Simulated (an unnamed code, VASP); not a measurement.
## AlOs (Al-Os stack, (111) layers) in two plane-wave programs

Aim: how closely do two programs agree when they are given the same cell, functional and k mesh? The cell is taken from a series of runs on this material, whose earlier steps may have relaxed, scaled, displaced or heated it; both programs get it as it stands.

Calculated with the unnamed code; plane waves, with VASP 6.6.1 beside it; LDA.

## (1) Set-up

The cell holds 2 atoms: 1 Al and 1 Os. Cell: a = 2.633 Å, b = 2.633 Å, c = 28.225 Å, α = 90.0°, β = 90.0°, γ = 120.0°. It derives from AlOs. Vacuum lies along c.

As a file:

```cif
data_structure
_symmetry_space_group_name_H-M 'P 1'
_symmetry_Int_Tables_number 1
_cell_length_a 2.6328
_cell_length_b 2.6328
_cell_length_c 28.2245
_cell_angle_alpha 90.000
_cell_angle_beta 90.000
_cell_angle_gamma 120.000
_cell_volume 169.43
loop_
_atom_site_label
_atom_site_type_symbol
_atom_site_fract_x
_atom_site_fract_y
_atom_site_fract_z
_atom_site_occupancy
Al1 Al 0.00000 0.00000 0.19636 1
Os2 Os 0.33333 0.66667 0.27175 1
```

## (2) the unnamed code: zone-centre phonons, LDA

The unnamed code runs on its default PAW (the set named soft_2) files.

Second derivatives magnify differences that forces hide, and they need a tight electronic threshold.

input.yaml reads:

```yaml
crystal:
  lattice:
    - [2.6327948555, 0.0, 0.0]
    - [-1.3163974278, 2.2800672278, 0.0]
    - [0.0, 0.0, 28.2245350189]
  atoms:
    - { symbol: Al, position: [0.0, 0.0, 0.1963620342] }
    - { symbol: Os, position: [0.3333333333, 0.6666666667, 0.2717509034] }
  periodic: [true, true, false]
kpoints:
  mp_grid: { grid: [24, 24, 1] }
hamiltonian:
  xc: lda
scf:
  occupations: { method: fermi_dirac, width: 0.1 }
output:
  eigenvalues: true
phonons:
  method: dfpt
  qpoints:
    - [0, 0, 0]
    - [0.041666667, 0.0, 0.0]
    - [0.125, 0.0, 0.0]
    - [0.208333333, 0.0, 0.0]
    - [0.291666667, 0.0, 0.0]
    - [0.375, 0.0, 0.0]
    - [0.458333333, 0.0, 0.0]
```

Run with:

```bash
$ dft run input.yaml --threads 4 --pin off --max-ram 8192MiB --backend cpu --events-out ev --progress --plain --runs-dir out
```

Numbers of over 12 decimals in the logs are rounded to 6 here.

The log of the run:

```text
The run solves and reports these wavevectors of phonons.qpoints, in the list's order, at another value: [0.041666667, 0.0, 0.0] as [0.041667, 0.0, 0.0], [0.208333333, 0.0, 0.0] as [0.208333, 0.0, 0.0], [0.291666667, 0.0, 0.0] as [0.291667, 0.0, 0.0], [0.458333333, 0.0, 0.0] as [0.458333, 0.0, 0.0].
Engine: dft, aarch64-unknown-linux-gnu
Pseudopotentials: kind: paw
Pseudopotential: Al, paw, valence charge 3, recommended cutoff 420 eV (normal), Al.paw
Pseudopotential: Os, paw, valence charge 16, recommended cutoff 420 eV (normal), Os.paw
Functional definition: SPW92
  exchange = slater_x
  correlation = pw_c
Crystal: 2 atoms, lattice volume = 169.430 Å³
Basis set: ecut = 420 eV, 3401 PW (Γ), exchange–correlation on 36×36×384 points (8 copies of the dense FFT grid, shifted against one another)
Bands: 14, of which v1, the nominal top of the filled ones, is band 10 counted from 1 (9 counted from 0)
Symmetry: 6 space group operations
k-points: 61 of 576 (time reversal used)
Non-local potential: Al, projectors of the file, l = 0: 2, l = 1: 2, l = 2: 1
Non-local potential: Os, projectors of the file, l = 0: 3, l = 1: 2, l = 2: 2, l = 3: 1
PAW form: soft (Blöchl's): semilocal exchange-correlation on the pseudo side does not see the compensation charge
PAW frozen core: Al, regenerated for the run's functional, and the local potential with it (the file was generated under x = pbe(κ = 0.804, μ = 0.219515), c = pbe(β = 0.066725))
PAW frozen core: Os, regenerated for the run's functional, and the local potential with it (the file was generated under x = pbe(κ = 0.804, μ = 0.219515), c = pbe(β = 0.066725))
PAW one-centre angular grid: Al, 110 points (default); XC on 64 Gauss nodes
PAW one-centre angular grid: Os, 590 points (default); XC on 64 Gauss nodes
Initial density: superposition of atomic densities (neutral atoms: chi_scale 0, normalization atom), corrected by the library's trained network
Initial wavefunctions: pseudopotential atomic-orbital guess
Functional: x = slater, c = lda
SCF iter   1: F=—  HF=-11629.832993 eV  |F-HF|=—  |Δ(HF+E_count)|=         —  Δρ=3.89e-3  dr2=1.77e-1  ethr=1.77e-3  ⟨swp⟩=13.8  Hψ=9514  notcnv=0
preconditioner: auto → LDOS  [metal: Δε(μ)=0.013 eV  Ē_g=7.161 eV  σ=0.100 eV  W_gap=0.03  n_scr=16 (ndim 8)  ℏωp=9.5 eV  f_vac=0.758  D(μ)=1.91/eV (n_scr^D=12)  β→1.0]
SCF iter   2: F=—  HF=-11629.823410 eV  |F-HF|=—  |Δ(HF+E_count)|=   9.58e-3  Δρ=1.28e-3  dr2=1.13e-2  ethr=9.31e-4  ⟨swp⟩=3.0  Hψ=1703  notcnv=0
SCF iter   3: F=—  HF=-11629.823373 eV  |F-HF|=—  |Δ(HF+E_count)|=   3.62e-5  Δρ=2.59e-4  dr2=1.59e-4  ethr=5.94e-5  ⟨swp⟩=3.2  Hψ=1653  notcnv=0
SCF iter   4: F=—  HF=-11629.823410 eV  |F-HF|=—  |Δ(HF+E_count)|=   3.67e-5  Δρ=1.07e-4  dr2=9.76e-5  ethr=8.39e-7  ⟨swp⟩=4.2  Hψ=2316  notcnv=0
SCF iter   5: F=—  HF=-11629.823399 eV  |F-HF|=—  |Δ(HF+E_count)|=   1.14e-5  Δρ=2.91e-5  dr2=3.11e-6  ethr=5.14e-7  ⟨swp⟩=3.1  Hψ=1452  notcnv=0
SCF iter   6: F=—  HF=-11629.823399 eV  |F-HF|=—  |Δ(HF+E_count)|=   6.06e-7  Δρ=9.05e-6  dr2=1.13e-7  ethr=1.64e-8  ⟨swp⟩=3.9  Hψ=1976  notcnv=0
SCF iter   7: F=—  HF=-11629.823403 eV  |F-HF|=—  |Δ(HF+E_count)|=   3.28e-6  Δρ=2.84e-6  dr2=1.58e-8  ethr=5.93e-10  ⟨swp⟩=3.6  Hψ=1950  notcnv=0
SCF iter   8: F=—  HF=-11629.823403 eV  |F-HF|=—  |Δ(HF+E_count)|=   5.98e-8  Δρ=8.07e-7  dr2=8.01e-10  ethr=8.30e-11  ⟨swp⟩=3.9  Hψ=1694  notcnv=0
SCF iter   9: F=—  HF=-11629.823403 eV  |F-HF|=—  |Δ(HF+E_count)|=   9.87e-9  Δρ=2.79e-7  dr2=9.73e-11  ethr=4.22e-12  ⟨swp⟩=3.6  Hψ=1924  notcnv=0
SCF iter  10: F=-11629.823403 eV  HF=-11629.823403 eV  |F-HF|=1.58e-10  |Δ(HF+E_count)|=  4.55e-10  Δρ=4.36e-8  dr2=2.59e-12  ethr=1.00e-12  ⟨swp⟩=13.8  Hψ=8400  notcnv=0
SCF 1 converged in 10 iterations: F = -11629.823403 eV  dr2 = 2.59e-12
  greatest PAW one-centre occupation: 1.000 electrons in one spin orbital (limit 2), on the Os atom at site 1 (counted from 0), in its partial waves of l = 0
NSCF: frozen V_eff on 61 k-points
WARN: eigensolver did not converge in 40 slots of this pass, the one above among them; of largest residual over every band (k=43): 1 band(s) unlocked (lowest unlocked band 13, counted from 0; max residual 1.49e-3 eV among the unlocked bands, 1.49e-3 eV over every band); of lowest unlocked band (k=0): band 13
NSCF: frozen V_eff on 157 k-points
DFPT response loops at q = (0, 0, 0) (fractional): preconditioner auto → none (partly filled bands, converged f_vac=0.755); β = 0.50; Broyden in place of MSR1
NSCF: frozen V_eff on 1152 k-points
DFPT response loops at q = (0.041667, 0, 0) (fractional): mixed as the last ones told, above
NSCF: frozen V_eff on 1152 k-points
DFPT response loops at q = (0.125, 0, 0) (fractional): mixed as the last ones told, above
NSCF: frozen V_eff on 1152 k-points
DFPT response loops at q = (0.208333, 0, 0) (fractional): mixed as the last ones told, above
NSCF: frozen V_eff on 1152 k-points
DFPT response loops at q = (0.291667, 0, 0) (fractional): mixed as the last ones told, above
NSCF: frozen V_eff on 1152 k-points
DFPT response loops at q = (0.375, 0, 0) (fractional): mixed as the last ones told, above
NSCF: frozen V_eff on 1152 k-points
DFPT response loops at q = (0.458333, 0, 0) (fractional): mixed as the last ones told, above
SCF converged after 10 iterations
Free energy (F): -11629.823403 eV
Harris-Foulkes:  -11629.823403 eV  (|F-HF|=1.58e-10)
Internal energy: -11629.765243 eV  (E = F + TS)
E sigma→0 (E₀):  -11629.794323 eV
Entropy (-TS):   -0.058160 eV (-29.080 meV/atom)
Fermi energy:    -5.146347 eV
--- Per-component energies (eV) ---
  E_band       = -580.957704
  E_kinetic    = 586.590584
  E_local      = -34027.438087  (includes V_loc(G=0)·N_el)
  E_nonlocal   = 17.061721
  E_hartree    = 16687.556300
  E_xc         = -303.676520
  E_vxc        = -312.165880  (∫ρ·V_xc dr)
  E_paw        = -9191.302668  (= ΣΔE_a)
  E_vpaw       = -220.118497  (= ΣTr[D̂ρ^β])
  E_aug_tail   = -0.000074  (compensation charges beyond the density's cutoff)
  E_ewald      = 14601.025053
  E_core_change = 0.418451  (= ΣΔE_core)
  E_smearing   = -0.058160  (= −TS)
  E_closure    = -0.000000  (closes the sum)
  Σ components = -11629.823403   (vs F -11629.823403, Δ=0.00e0)
--- Band table (eV; the first three rows and the last of 61) ---
  k-point 0: bands = [... 6 lower, -8.3537, -7.3059, -7.3059, -5.8675, -3.9314, -3.9314, -1.7348, -0.1815]
  k-point 1: bands = [... 6 lower, -8.3188, -7.3712, -7.2364, -5.9565, -3.9558, -3.9018, -1.6567, -0.1307]
  k-point 2: bands = [... 6 lower, -8.2175, -7.5496, -7.0296, -6.2032, -4.0268, -3.8050, -1.4408, 0.0201]
  k-point 60: bands = [... 6 lower, -7.9998, -7.6131, -7.6063, -4.5649, -3.5459, -2.3235, 1.4876, 2.0840]
--- Phonons (Γ-DFPT): 4 representative perturbations + reference (Σ response iterations 22) ---
  ASR residual: 9.083e-4 → 0.000e0 eV/Å²; symmetrization residual: 3.229e-6 eV/Å²
  ASR residual per site (eV/Å²): 6.03e-6 9.08e-4
  Γ frequencies (cm⁻¹): 0.00 0.00 0.00 104.89 104.89 272.51
  non-analytic LO–TO correction: not included (Born effective charges unavailable; polar crystals: no LO–TO splitting at Γ)
--- Phonons (arbitrary-q DFPT): 7 explicit q-points ---
  q = [0, 0, 0] (of the zone-centre solve; hermiticity 1.00e-6, symmetrization 6.11e-12): -0.00 -0.00 -0.00 104.89 104.89 272.51
  q = [0.041667, 0, 0] (4 solved perturbations in 1752 linear systems a pass and spin channel, the states on 576 of 576 k-point pairs; hermiticity 8.62e-7, symmetrization 1.48e-9): 3.61 16.08 33.03 108.85 118.36 271.56
  q = [0.125, 0, 0] (4 solved perturbations in 1752 linear systems a pass and spin channel, the states on 576 of 576 k-point pairs; hermiticity 1.20e-6, symmetrization 3.99e-10): 20.34 49.60 87.37 135.46 190.07 268.44
  q = [0.208333, 0, 0] (4 solved perturbations in 1752 linear systems a pass and spin channel, the states on 576 of 576 k-point pairs; hermiticity 6.65e-7, symmetrization 3.33e-9): 36.60 81.90 130.73 173.26 252.73 281.12
  q = [0.291667, 0, 0] (4 solved perturbations in 1752 linear systems a pass and spin channel, the states on 576 of 576 k-point pairs; hermiticity 6.89e-7, symmetrization 8.36e-10): 55.02 101.94 160.96 209.60 250.62 348.30
  q = [0.375, 0, 0] (4 solved perturbations in 1752 linear systems a pass and spin channel, the states on 576 of 576 k-point pairs; hermiticity 4.83e-7, symmetrization 4.96e-10): 71.33 104.25 169.54 236.60 237.31 403.87
  q = [0.458333, 0, 0] (4 solved perturbations in 1752 linear systems a pass and spin channel, the states on 576 of 576 k-point pairs; hermiticity 7.00e-7, symmetrization 3.00e-9): 85.33 103.30 168.52 225.76 252.35 433.10
  sum rule: each row above includes the acoustic sum rule's correction from the zone centre's row sums; it moved no ω² by more than (1.14 cm⁻¹)²
```

Run time: 11 min. Hardware: 4 threads of Arm Neoverse V2, shared host; peak memory 2.6 GiB.

(Part 1 of 2 ends here.)

[Lines on the potential files, build, host, timing and source positions are cut from VASP's logs without a mark.]

[Logs are printed without paths, hosts, clocks, repeated set-up lines and the standing remarks that a program may print on its own settings, such as how far it seeks lower states.]

[Hosts, paths, dates, database ids (printed as entryN), source tags and the programs' standing remarks are cut or masked in the printed files.]

[VASP runs that did not converge can be left out without a line of their own.]
